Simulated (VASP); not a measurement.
Runs of VASP 6.6.1 on MgO. The structure is that of space group I4/mmm (No. 139), or close to it. The cells are those of the table. 

| potentials or basis | cell | cutoff (eV) | second run | gap on the mesh (eV) | pressure (GPa) |
| --- | --- | --- | --- | --- | --- |
| VASP PAW PBE potentials, release 64 (Mg, O) | a = 3.295, b = 3.295, c = 2.690 Å, angles 65.9, 65.9, 48.2°, 2 atoms | 520 | - | 3.71 | 24.2 |
| VASP PAW PBE potentials, release 64 (Mg, O) | a = 3.075, b = 3.075, c = 2.925 Å, angles 61.6, 61.6, 56.8°, 2 atoms | 520 | - | 4.10 | -3.8 |
| VASP PAW PBE potentials, release 64 (Mg, O) | a = 2.958, b = 2.958, c = 3.188 Å, angles 57.4, 57.4, 65.2°, 2 atoms | 520 | - | 3.99 | 2.5 |
| VASP PAW PBE potentials, release 64 (Mg, O) | a = 3.139, b = 3.139, c = 2.842 Å, angles 63.1, 63.1, 53.8°, 2 atoms | 520 | - | (a) | (b) |
| VASP PAW PBE potentials, release 64 (Mg, O) | a = 2.940, b = 2.940, c = 3.486 Å, angles 53.6, 53.6, 72.7°, 2 atoms | 520 | - | 3.32 | 74.8 |
| VASP PAW PBE potentials, release 64 (Mg, O) | a = 2.935, b = 2.935, c = 3.390 Å, angles 54.7, 54.7, 70.5°, 2 atoms | 520 | - | 3.53 | 41.8 |
| VASP PAW PBE potentials, release 64 (Mg_sv, O) | a = 2.940, b = 2.940, c = 3.486 Å, angles 53.6, 53.6, 72.7°, 2 atoms | 600 | valence_matched | 3.33 | (c) |
| VASP PAW PBE potentials, release 64 (Mg, O) | a = 2.942, b = 2.942, c = 3.280 Å, angles 56.1, 56.1, 67.8°, 2 atoms | 520 | - | 3.79 | 16.0 |
| VASP PAW PBE potentials, release 64 (Mg, O) | a = 2.983, b = 2.983, c = 3.105 Å, angles 58.6, 58.6, 62.7°, 2 atoms | 520 | - | 4.15 | -4.1 |
| VASP PAW PBE potentials, release 64 (Mg, O) | a = 3.363, b = 3.363, c = 2.638 Å, angles 66.9, 66.9, 46.2°, 2 atoms | 520 | - | 3.46 | 35.2 |
| VASP PAW PBE potentials, release 64 (Mg, O) | a = 3.209, b = 3.209, c = 2.767 Å, angles 64.5, 64.5, 51.1°, 2 atoms | 520 | - | 3.98 | 11.6 |

Alike in all rows: task single point; level PBEsol; no spin polarisation; k mesh 10 × 10 × 10; smearing gaussian 0.05 eV.

Problem. Fill in the values left out.

Solution. (a) 4.01; (b) 2.6; (c) 72.0.

Caveats: the PAW data sets were made with another functional, which shifts forces and pressure a little; the cutoff is under 1.25 times the usual one of these potentials, so pressure, stress and relaxed cells hold a basis-set (Pulay) error (some runs).

The runs don't all hold the same shells in valence.

A closer look at the VASP input:

A setting needs another look in one of the VASP runs behind these results (MgO, PBEsol, 10×10×10 mesh, Mg_sv). ENCUT = 600 eV leaves little margin over the default cutoff (ENMAX) of the Mg_sv potential. An incomplete basis shows most in the stress, where it acts as a false pressure (Pulay stress), and so also in a relaxed cell. The usual choice for stresses is about 1.3 times the largest ENMAX.

The run was repeated with this line in the INCAR, all else as before:

```
ENCUT = 650
```

|  | first run | second run |
| --- | --- | --- |
| pressure (GPa) | 72.02 | 71.56 |
| gap on the k mesh (eV) | 3.33 | 3.33 |

With the change the pressure falls by 0.46 GPa. As far as this setting goes, the second run's values are the better ones. The other settings and the input cell are as before, and weren't tested.

Both runs used VASP 6.6.1, the later one in a build with local bug fixes that don't change this comparison. The second took 18 s on one core of an Intel Xeon 6975P-C, on a shared host.

Launch command of the runs: `mpirun -np 1 vasp_std > vasp.out`
